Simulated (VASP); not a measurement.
# Ir (P6_3/mmc) in VASP: further runs, part 2 of 2

VASP 6.6.1. Earlier steps stand in the parts before.

## Step 3: Relaxation of cell and atoms, PBEsol

This run uses another cell than the first one, of 18.49 Å³/atom, 1.199 times its volume.

INCAR reads:

```
PREC = Accurate ; ENCUT = 500
EDIFF = 1E-7 ; ISMEAR = 0
SIGMA = 0.1 ; LREAL = False
LASPH = True ; NELM = 120
ALGO = Normal ; ISIF = 3
LWAVE = False ; LCHARG = False
GGA = PS ; IBRION = 2
NSW = 90 ; EDIFFG = -0.04
GGA_COMPAT = False ; NELMIN = 4
```

KPOINTS reads:

```
regular mesh
0
Gamma
  6 6 4
```

POSCAR reads:

```
Ir
1.0
    4.2638166189      0.0000000000      0.0000000000
   -2.1319083095      3.6925735091      0.0000000000
    0.0000000000      0.0000000000      4.6976313865
Ir
4
Direct
    0.0000000000      0.0000000000      0.2500000000
    0.0000000000      0.0000000000      0.7500000000
    0.3333333333      0.6666666667      0.7500000000
    0.6666666667      0.3333333333      0.2500000000
```

Potentials or basis: VASP PAW PBE potentials, release 64 (Ir).

Command:

```console
$ cat potpaw_PBE.64/Ir/POTCAR > POTCAR
$ mpirun -np 1 vasp_std > vasp.out
```

OUTCAR:

```text
PREC = Accurate
   ENCUT = 500
   EDIFF = 1E-7
   ISMEAR = 0
   LREAL = False
   LASPH = True
   NELM = 120
   ISIF = 3
   GGA = PS
   IBRION = 2
   NSW = 90
   EDIFFG = -0.04
   NELMIN = 4

 ion  position               nearest neighbor table
   1  0.000  0.000  0.250-   2 2.35   2 2.35   4 2.46   4 2.46   4 2.46   3 3.40   3 3.40   3 3.40
                             3 3.40   3 3.40   3 3.40
   2  0.000  0.000  0.750-   1 2.35   1 2.35   3 2.46   3 2.46   3 2.46   4 3.40   4 3.40   4 3.40
                             4 3.40   4 3.40   4 3.40
   3  0.333  0.667  0.750-   2 2.46   2 2.46   2 2.46   4 3.40   4 3.40   1 3.40   1 3.40   4 3.40
                             4 3.40   1 3.40   1 3.40   1 3.40   1 3.40   4 3.40   4 3.40
   4  0.667  0.333  0.250-   1 2.46   1 2.46   1 2.46   3 3.40   3 3.40   2 3.40   2 3.40   3 3.40
                             3 3.40   2 3.40   2 3.40   2 3.40   2 3.40   3 3.40   3 3.40

  LATTYP: Found a hexagonal cell.
 ALAT       =     4.2638166189
 C/A-ratio  =     1.1017432986

  Lattice vectors:

 A1 = (   4.2638166189,   0.0000000000,   0.0000000000)
 A2 = (  -2.1319083095,   3.6925735091,   0.0000000000)
 A3 = (   0.0000000000,   0.0000000000,   4.6976313865)

Analysis of symmetry for initial positions (statically):
=====================================================================
 Subroutine PRICEL returns:
 Original cell was already a primitive cell.

 Routine SETGRP: Setting up the symmetry group for a
 hexagonal supercell.

 Subroutine GETGRP returns: Found 24 space group operations
 (whereof 12 operations were pure point group operations)
 out of a pool of 24 trial point group operations.

The static configuration has the point symmetry D_3d.
 The point group associated with its full space group is D_6h.

Analysis of symmetry for dynamics (positions and initial velocities):
=====================================================================
 Subroutine PRICEL returns:
 Original cell was already a primitive cell.

 Routine SETGRP: Setting up the symmetry group for a
 hexagonal supercell.

 Subroutine GETGRP returns: Found 24 space group operations
[... 115 lines left out ...]
   NELECT =      36.0000    total number of electrons
   NUPDOWN=      -1.0000    fix difference up-down
   EMIN   =  10.00;   EMAX   =-10.00  energy-range for DOS
   EFERMI =   0.00;   METHOD = LEGACY
   ISMEAR =     0;   SIGMA  =   0.10  broadening in eV -4-tet -1-fermi 0-gaus
   EFERMI_NEDOS =   21; number of points for ismear=-14 and -15
   IALGO  =     38    algorithm
   IMIX   =      4    mixing-type and parameters
     AMIX     =   0.40;   BMIX     =  1.00
     AMIX_MAG =   1.60;   BMIX_MAG =  1.00
  volume/ion in A,a.u.               =      18.49       124.78
  Fermi-wavevector in a.u.,A,eV,Ry     =   1.287775  2.433543 22.563433  1.658366
  Thomas-Fermi vector in A             =   2.419769
   LORBIT       =      0    0 simple, 1 ext, 2 COOP (PROOUT), +10 PAW based schemes
   GGA     = PS    functional components
   LHFCALC =     F    Hartree Fock is set to
   AEXX    =    0.0000 exact exchange contribution
   IVDW    =     0    specifies the selected vdW correction
   LEPSILON=     F    determine dielectric tensor
   LRPA    =     F    only Hartree local field effects (RPA)
 conjugate gradient relaxation of ions
 non-spin polarized calculation
 Gauss-broadening in eV      SIGMA  =   0.10
  energy-cutoff  :      500.00
  volume of cell :       73.96
 maximum number of plane-waves:      1902
 NGX is ok and might be reduce to    32
   NGX = 15   NGY = 15   NGZ = 17

--------------------------------------- Ionic step        1  -------------------------------------------

 number of electron      36.0000000 magnetization

 Free energy of the ion-electron system (eV)
  ---------------------------------------------------
  ext. energy  EPLUGINS =         0.00000000
  ---------------------------------------------------
  free energy    TOTEN  =       -32.73163073 eV

  energy without entropy =      -32.67887764  energy(sigma->0) =      -32.70525418

------------------------ aborting loop because EDIFF is reached ----------------------------------------

  FORCE on cell =-STRESS in cart. coord.  units (eV):
  Direction    XX          YY          ZZ          XY          YZ          ZX
  --------------------------------------------------------------------------------------
  -------------------------------------------------------------------------------------
  Total       -1.0899114     -1.0899114      2.8702518      0.0000000     -0.0000000      0.0000000
  in kB      -23.6099550    -23.6099550     62.1761717      0.0000000     -0.0000000      0.0000000
  external PRESSURE =       4.9854206 kB  Pullay stress =       0.0000000 kB
[... 63 lines left out ...]
--------------------------------------- Ionic step        3  -------------------------------------------

 number of electron      36.0000005 magnetization

 Free energy of the ion-electron system (eV)
  ---------------------------------------------------
  ext. energy  EPLUGINS =         0.00000000
  ---------------------------------------------------
  free energy    TOTEN  =       -32.77113744 eV

  energy without entropy =      -32.71767983  energy(sigma->0) =      -32.74440864

 E-fermi :   6.3809     XC(G=0): -12.2774

 val. band max:        6.3608740932   @ k =   0.3333   0.1667   0.0000
 cond. band min:       6.3841933239   @ k =   0.3333   0.0000   0.5000
 fundamental gap:      0.0233192307
 Fermi energy:         6.3809136350

 k-point     1 :       0.0000    0.0000    0.0000
  band No.  band energies     occupation
      1      -2.5268      2.00000
      2      -0.3878      2.00000
      3       0.6863      2.00000
      4       0.7439      2.00000
      5       0.7439      2.00000
      6       2.6266      2.00000
[... 545 lines left out ...]
  FREE ENERGIE OF THE ION-ELECTRON SYSTEM (eV)
  ---------------------------------------------------
  free  energy   TOTEN  =       -32.7711374433 eV

  energy  without entropy=      -32.7176798306  energy(sigma->0) =      -32.74440864

 reached required accuracy - stopping structural energy minimisation
```

Wall time 52 s (1 thread of AMD EPYC 9R45 (Zen 5), shared host); peak memory 0.17 GiB.

Results:

```
Free energy                            : -32.7711 eV
Relaxed volume                         : 18.59 Å³/atom
Relaxed cell                           : a = 4.227 Å, b = 4.227 Å, c = 4.805 Å, α = 90.00°, β = 90.00°, γ = 120.00°
Space group after relaxing (to 0.05 Å) : P6_3/mmc (No. 194)
Energy gained by relaxing              : 9.9 meV/atom
Ionic steps                            : 3
Pressure after relaxing                : 0.2 GPa
```

Step by step:
| step | energy change (eV) | largest force (eV/Å) | pressure (GPa) | volume (Å³) |
| --- | --- | --- | --- | --- |
| 1 | 0.0000 | 0.0000 | 0.50 | 73.96 |
| 2 | -0.0310 | 0.0000 | 0.40 | 74.52 |
| 3 | -0.0395 | 0.0000 | 0.24 | 74.34 |

Final structure:
```xyz
4
Lattice="4.2269 0.0000 0.0000 -2.1135 3.6606 0.0000 0.0000 0.0000 4.8047" Properties=species:S:1:pos:R:3 pbc="T T T"
Ir    0.0000    0.0000    1.2012
Ir    0.0000    0.0000    3.6035
Ir    0.0000    2.4404    3.6035
Ir    2.1135    1.2202    1.2012
```

Levels at points of the mesh, in eV from the Fermi level:
```csv
k point,band 16,band 17,band 18,band 19,band 20,band 21
"(0.00, 0.00, 0.00)",-1.42,-0.05,-0.05,-0.05,0.42,0.42
"(0.50, 0.00, 0.00)",0.15,0.26,0.46,0.53,1.03,1.61
"(0.00, 0.00, 0.50)",-2.08,-0.94,-0.94,-0.53,-0.53,-0.53
"(0.50, 0.00, 0.50)",-0.33,-0.16,-0.16,-0.03,-0.03,0.45
```

Caveat: the bands computed are all filled at some k points, so no gap is given; the PAW data sets were made with another functional, which shifts forces and pressure a little; spin-orbit coupling is left out, which moves the levels of the heavy elements.

## Step 4: Single point, PBEsol

This run uses another cell than the first one, of 20.97 Å³/atom, 1.359 times its volume.

INCAR reads:

```
SYSTEM = Ir
PREC     = Accurate       ! precision mode
ENCUT    = 520            ! plane-wave cutoff, eV
EDIFF    = 1E-6           ! SCF threshold, eV
ISMEAR   = 0              ! smearing method
SIGMA    = 0.1            ! smearing width, eV
LREAL    = .False.        ! projectors in reciprocal space
LASPH    = .True.         ! aspherical terms in the spheres
NELM     = 60             ! most SCF steps
ALGO     = Fast           ! electronic algorithm
ISIF     = 2              ! what is computed and relaxed
LWAVE    = .False.        ! write WAVECAR
LCHARG   = .False.        ! write CHGCAR
GGA      = PS             ! functional
NBANDS   = 26             ! bands
```

KPOINTS reads:

```
regular mesh
0
Gamma
  15 15 8
  0 0 0
```

POSCAR reads:

```
Ir
1.0
    3.9307616973      0.0000000000      0.0000000000
   -1.9653808487      3.4041394861      0.0000000000
    0.0000000000      0.0000000000      6.2676677186
Ir
4
Direct
    0.3333333333      0.6666666667      0.4406368410
    0.6666666667      0.3333333333      0.9406368410
    0.6666666667      0.3333333333      0.5593631590
    0.3333333333      0.6666666667      0.0593631590
```

Potentials or basis: VASP PAW PBE potentials, release 64 (Ir).

Command:

```console
$ cat potpaw_PBE.64/Ir/POTCAR > POTCAR
$ mpirun -np 1 vasp_std > vasp.out
```

OUTCAR:

```text
SYSTEM = Ir
   PREC = Accurate
   ENCUT = 520
   EDIFF = 1E-6
   ISMEAR = 0
   LREAL = .False.
   LASPH = .True.
   NELM = 60
   ISIF = 2
   GGA = PS

 ion  position               nearest neighbor table
   1  0.333  0.667  0.441-   3 2.39   3 2.39   3 2.39   4 2.39
   2  0.667  0.333  0.941-   4 2.39   4 2.39   4 2.39   3 2.39
   3  0.667  0.333  0.559-   1 2.39   1 2.39   1 2.39   2 2.39
   4  0.333  0.667  0.059-   2 2.39   2 2.39   2 2.39   1 2.39

  LATTYP: Found a hexagonal cell.
 ALAT       =     3.9307616973
 C/A-ratio  =     1.5945173484

[... 890 lines left out ...]

 [... further k-points ...]
[... 5 lines left out ...]
  --------------------------------------------------------------------------------------
  -------------------------------------------------------------------------------------
  Total       -0.1209896     -0.1209896     -0.1559439      0.0000000      0.0000000      0.0000000
  in kB       -2.3113658     -2.3113658     -2.9791271      0.0000000      0.0000000      0.0000000
  external PRESSURE =      -2.5339529 kB  Pullay stress =       0.0000000 kB

 VOLUME and BASIS-vectors are now :
 -----------------------------------------------------------------------------
  energy-cutoff  :      520.00
  volume of cell :       83.87
      direct lattice vectors                 reciprocal lattice vectors
     3.930761697  0.000000000  0.000000000     0.254403619  0.146879998  0.000000000
    -1.965380849  3.404139486  0.000000000     0.000000000  0.293759995  0.000000000
     0.000000000  0.000000000  6.267667719     0.000000000  0.000000000  0.159548981

 POSITION                                       TOTAL-FORCE (eV/Angst)
 -----------------------------------------------------------------------------------
     -0.00000      2.26943      2.76177         0.000000      0.000000     -0.011799
      1.96538      1.13471      5.89560        -0.000000      0.000000     -0.011799
      1.96538      1.13471      3.50590         0.000000     -0.000000      0.011799
     -0.00000      2.26943      0.37207        -0.000000     -0.000000      0.011799
 -----------------------------------------------------------------------------------
    total drift:                               -0.000000      0.000000     -0.000000

  FREE ENERGIE OF THE ION-ELECTRON SYSTEM (eV)
  ---------------------------------------------------
  free  energy   TOTEN  =       -34.2919244684 eV

  energy  without entropy=      -34.2632681788  energy(sigma->0) =      -34.27759632
```

Wall time 6.7 min (1 thread of Intel Xeon Platinum 8259CL at 2.50GHz (Skylake/Cascade Lake), shared host); peak memory 0.36 GiB.

What came out:

* Free energy: -34.2919 eV
* Pressure: -0.3 GPa
* Largest force: 0.012 eV/Å
* Band gap on the k mesh: zero (band 18 reaches 5.59 eV, above the bottom of band 19 at 5.01 eV)

Forces on the atoms (eV/Å):
```
Ir   0.000  0.000 -0.012
Ir   0.000  0.000 -0.012
Ir   0.000  0.000  0.012
Ir   0.000  0.000  0.012
```

Caveat: the PAW data sets were made with another functional, which shifts forces and pressure a little; spin-orbit coupling is left out, which moves the levels of the heavy elements.

## Step 5: Relaxation of cell and atoms, PBEsol

This run uses another cell than the first one, of 20.93 Å³/atom, 1.357 times its volume.

INCAR reads:

```
SYSTEM = Ir
ALGO     = Fast           ! electronic algorithm
EDIFF    = 1E-7           ! SCF threshold, eV
EDIFFG   = -0.01          ! ionic threshold
ENCUT    = 600            ! plane-wave cutoff, eV
GGA      = PS             ! functional
IBRION   = 2              ! ionic algorithm
ISIF     = 3              ! what is computed and relaxed
ISMEAR   = 0              ! smearing method
LASPH    = .TRUE.         ! aspherical terms in the spheres
LCHARG   = .FALSE.        ! write CHGCAR
LREAL    = .FALSE.        ! projectors in reciprocal space
LWAVE    = .FALSE.        ! write WAVECAR
NELM     = 80             ! most SCF steps
NSW      = 100            ! ionic steps
PREC     = Accurate       ! precision mode
SIGMA    = 0.1            ! smearing width, eV
```

KPOINTS reads:

```
k-points
0
G
  15 15 8
  0 0 0
```

POSCAR reads:

```
Ir
1.0
    3.9384758897      0.0000000000      0.0000000000
   -1.9692379449      3.4108201727      0.0000000000
    0.0000000000      0.0000000000      6.2320041013
Ir
4
Direct
    0.3333333333      0.6666666667      0.4416774826
    0.6666666667      0.3333333333      0.9416774826
    0.6666666667      0.3333333333      0.5583225174
    0.3333333333      0.6666666667      0.0583225174
```

Command:

```console
$ cat potpaw_PBE.64/Ir/POTCAR > POTCAR
$ mpirun -np 1 vasp_std > vasp.out
```

Run time: 35 min. Hardware: 1 thread of Oxide Virtual Turin-like, shared host; peak memory 0.38 GiB.

It converged, with:

```
Free energy                            : -34.2917 eV
Relaxed volume                         : 20.94 Å³/atom
Relaxed cell                           : a = 3.929 Å, b = 3.929 Å, c = 6.267 Å, α = 90.00°, β = 90.00°, γ = 120.00°
Space group after relaxing (to 0.05 Å) : P6_3/mmc (No. 194)
Energy gained by relaxing              : 0.1 meV/atom
Ionic steps                            : 8
Pressure after relaxing                : 0.0 GPa
Band gap on the k mesh                 : zero (band 18 reaches 5.60 eV, above the bottom of band 19 at 5.03 eV)
```

The path:
```
step  energy change (eV)  largest force (eV/Å)  pressure (GPa)  volume (Å³)
   1              0.0000                0.0134            0.05        83.72
   2             -0.0001                0.0314           -0.12        83.79
   3             -0.0001                0.0356           -0.15        83.81
   4             -0.0002                0.0342           -0.13        83.80
   5             -0.0003                0.0312           -0.05        83.78
   6             -0.0005                0.0252            0.10        83.72
   7             -0.0005                0.0236            0.14        83.71
   8             -0.0006                0.0019            0.00        83.77
```

Final structure:
```
Ir
1.0
     3.92867    0.00000    0.00000
    -1.96434    3.40233    0.00000
     0.00000    0.00000    6.26741
Ir
4
Direct
  0.33333 0.66667 0.44051
  0.66667 0.33333 0.94051
  0.66667 0.33333 0.55949
  0.33333 0.66667 0.05949
```

Levels at points of the mesh, in eV from the Fermi level:
```
           k point  band 15  band 16  band 17  band 18  band 19  band 20  band 21  band 22
(0.00, 0.00, 0.00)    -1.95    -1.30    -1.26    -1.26     0.21     0.21     0.98     0.98
(0.00, 0.00, 0.50)    -1.63    -1.63    -1.63    -1.63     0.62     0.62     0.62     0.62
```

Caveat: the PAW data sets were made with another functional, which shifts forces and pressure a little; spin-orbit coupling is left out, which moves the levels of the heavy elements.

## Step 6: Overview

```tsv
task	cell	k mesh	cutoff (eV)	gap on the mesh (eV)	pressure (GPa)	relaxed volume (Å³/atom)
relaxation of cell and atoms	relaxed from a = 2.969, b = 2.969, c = 8.085 Å, angles 90.0, 90.0, 120.0°, 4 atoms	6 × 6 × 2	500	-	0.0	18.51
relaxation of cell and atoms	relaxed from a = 4.264, b = 4.264, c = 4.698 Å, angles 90.0, 90.0, 120.0°, 4 atoms	6 × 6 × 4	500	-	0.2	18.59
single point	a = 3.931, b = 3.931, c = 6.268 Å, angles 90.0, 90.0, 120.0°, 4 atoms	15 × 15 × 8	520	none	-0.3	-
relaxation of cell and atoms	relaxed from a = 3.938, b = 3.938, c = 6.232 Å, angles 90.0, 90.0, 120.0°, 4 atoms	15 × 15 × 8	600	none	0.0	20.94
```

Alike in all rows: level PBEsol; potentials or basis VASP PAW PBE potentials, release 64 (Ir); no spin polarisation; smearing gaussian 0.1 eV.

Caveats: some runs use coarse meshes; the PAW data sets were made with another functional, which shifts forces and pressure a little; spin-orbit coupling is left out, which moves the levels of the heavy elements; the bands computed are all filled at some k points, so no gap is given (some runs); the volume moved by over 15 % at a fixed basis, so the end points are rough (some runs).

Absolute energies hang on the potentials; compare differences alone.

A closer look at the VASP input:

The output of some of the VASP runs behind these results holds a warning:

```
Your highest band is occupied at some k-points! Unless you are
performing a calculation for an insulator or semiconductor, without
unoccupied bands, you have included TOO FEW BANDS!! Please increase
the parameter NBANDS in file INCAR to ensure that the highest band
is unoccupied at all k-points. It is always recommended to include
a few unoccupied bands to accelerate the convergence of
molecular-dynamics runs (even for insulators or semiconductors),
since the presence of unoccupied bands improves wavefunction
prediction and helps to suppress 'band-crossings'.
```

With so few bands the highest one wasn't always empty. A run without an empty band can't tell whether further states should be occupied, and if they should, its results are off.

Each run in the table below was done again with the change shown and all else as before. The warning no longer appears. No other runs are compared here.

| run | change | quantity | first run | second run |
| --- | --- | --- | --- | --- |
| Ir, PBEsol, 6×6×2 mesh; its input isn't in this part, but step 6 uses its results | NBANDS default → 31 | relaxed volume per atom (Å³) | 18.51 | 18.49 |
| step 3: Ir, PBEsol, 6×6×4 mesh | NBANDS default → 31 | relaxed volume per atom (Å³) | 18.59 | 18.58 |

The values in the table hardly move, which could only be known by checking.

All runs used VASP 6.6.1, the later ones in a build with local bug fixes. The second runs took 105 s to 6.7 min each on one core of an Intel Xeon, on a shared host.
